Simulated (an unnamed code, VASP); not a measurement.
Two plane-wave programs on SiAs5

Contents of INCAR:

```
SYSTEM = SiAs5
  PREC = Accurate
  ENCUT = 600
  EDIFF = 1E-6
  ISMEAR = 0
  SIGMA = 0.1
  LREAL = .False.
  LASPH = .True.
  NELM = 80
  ALGO = Normal
  ISIF = 3
  LWAVE = .False.
  LCHARG = .False.
  GGA = PE
  IBRION = 2
  NSW = 90
  EDIFFG = -0.04
```

The input KPOINTS:

```
regular mesh
0
Gamma
  3 3 4
  0 0 0
```

File POSCAR:

```
SiAs5
1.0
    5.8324116000      0.0000000000      0.0000000000
   -2.9162058000      5.0510166100      0.0000000000
    0.0000000000      0.0000000000      5.2692788900
Si As
1 5
Direct
    0.0000000000      0.0000000000      0.5000000000
    0.6605330100      0.0000000000      0.0000000000
    0.0000000000      0.6605330100      0.0000000000
    0.3394669900      0.3394669900      0.0000000000
    0.3333333300      0.6666666700      0.5000000000
    0.6666666700      0.3333333300      0.5000000000
```

Input for the unnamed code:

```yaml
crystal:
  lattice:
    - [5.8324116, 0.0, 0.0]
    - [-2.9162058, 5.05101661, 0.0]
    - [0.0, 0.0, 5.26927889]
  atoms:
    - { symbol: Si, position: [0.0, 0.0, 0.5] }
    - { symbol: As, position: [0.66053301, 0.0, 0.0] }
    - { symbol: As, position: [0.0, 0.66053301, 0.0] }
    - { symbol: As, position: [0.33946699, 0.33946699, 0.0] }
    - { symbol: As, position: [0.33333333, 0.66666667, 0.5] }
    - { symbol: As, position: [0.66666667, 0.33333333, 0.5] }
basis:
  ecutwfc: 420
kpoints:
  mp_grid: { grid: [3, 3, 4] }
hamiltonian:
  xc: pbe
scf:
  occupations: { method: gaussian, width: 0.1 }
  lower_state_search: "off"
output:
  forces: true
  stress: true
  eigenvalues: true
relax:
  adjacent_minimum: "off"
  f_tol: 0.04
  max_steps: 70
  cell: { stress_tol: 0.4 }
```

Change from the starting cell: species swapped into the Hf5Sc type (P-62m, No. 189).

Alike in both runs: task relaxation of cell and atoms; functional PBE; k mesh 3 × 3 × 4; occupations gaussian, width 0.1 eV; no spin polarisation.

```csv
,VASP,unnamed code
version,VASP 6.6.1,unnamed code
potentials or method,"VASP PAW PBE potentials, release 64 (Si, As)","scalar-relativistic, plane waves, PAW"
plane-wave cutoff (eV),600,420
valence electrons in the cell,29,79
```

```tsv
	VASP	unnamed code	unnamed code less VASP
gap on the k mesh at the Fermi level, each at its own relaxed structure (eV)	none	none	-
relaxed volume (Å³/atom)	19.53	19.54	+0.006
relaxed cell length with the largest relative difference (Å)	5.259	5.251	-0.0074
energy change over the relaxation (meV/atom)	-458	-463	-5.1
```

A gap of «none» marks a metal or a gap that the smearing closes. The two sets of potentials don't hold the same shells in valence.

Caveats: the k mesh is coarse (spacing up to 0.41 Å⁻¹), so the values aren't converged; the volume moved by over 15 % (VASP); the bands computed are all filled at some k points, so no gap is given.

Cost of the runs:

|  | unnamed code | VASP |
| --- | --- | --- |
| wall time | 55 s | not given |
| run on | 1 thread | 1 core |
| processor | Arm Neoverse V2 | AMD EPYC 9R45 (Zen 5) |
| launch command | `dft run input.yaml --threads 1 --pin off --max-ram 2560MiB --backend cpu --events-out ev --progress --plain --runs-dir out` | `mpirun -np 1 vasp_std > vasp.out` |

Each run was timed once on a shared host, so it is rough. The unnamed code's time covers its whole relaxation, of 11 steps. The unnamed code was a development build.

Follow-up:

There is a warning in the output of the VASP run above:

```
Your highest band is occupied at some k-points! Unless you are
performing a calculation for an insulator or semiconductor, without
unoccupied bands, you have included TOO FEW BANDS!! Please increase
the parameter NBANDS in file INCAR to ensure that the highest band
is unoccupied at all k-points. It is always recommended to include
a few unoccupied bands to accelerate the convergence of
molecular-dynamics runs (even for insulators or semiconductors),
since the presence of unoccupied bands improves wavefunction
prediction and helps to suppress 'band-crossings'.
```

With 18 bands the highest one wasn't always empty. A run without an empty band can't tell whether further states should be occupied, and if they should, its results are off.

So the calculation was run again with this line in the INCAR, and nothing else changed:

```
NBANDS = 26
```

The warning no longer appears.

|  | first run | second run |
| --- | --- | --- |
| energy per atom, σ → 0 (eV) | -4.3357 | -4.3391 |
| relaxed volume per atom (Å³) | 19.53 | 19.56 |
| relaxed length of the third cell vector (Å) | 5.259 | 5.247 |

With the change the energy per atom falls by 0.0034 eV. As far as this setting goes, the second run's values are the better ones. But the second run ends far from its input cell, whose plane waves it kept, so it should be relaxed again from there. The other settings and the input cell are as before, and weren't tested.

Both runs used VASP 6.6.1, the later one in a build with local bug fixes that don't change this comparison.
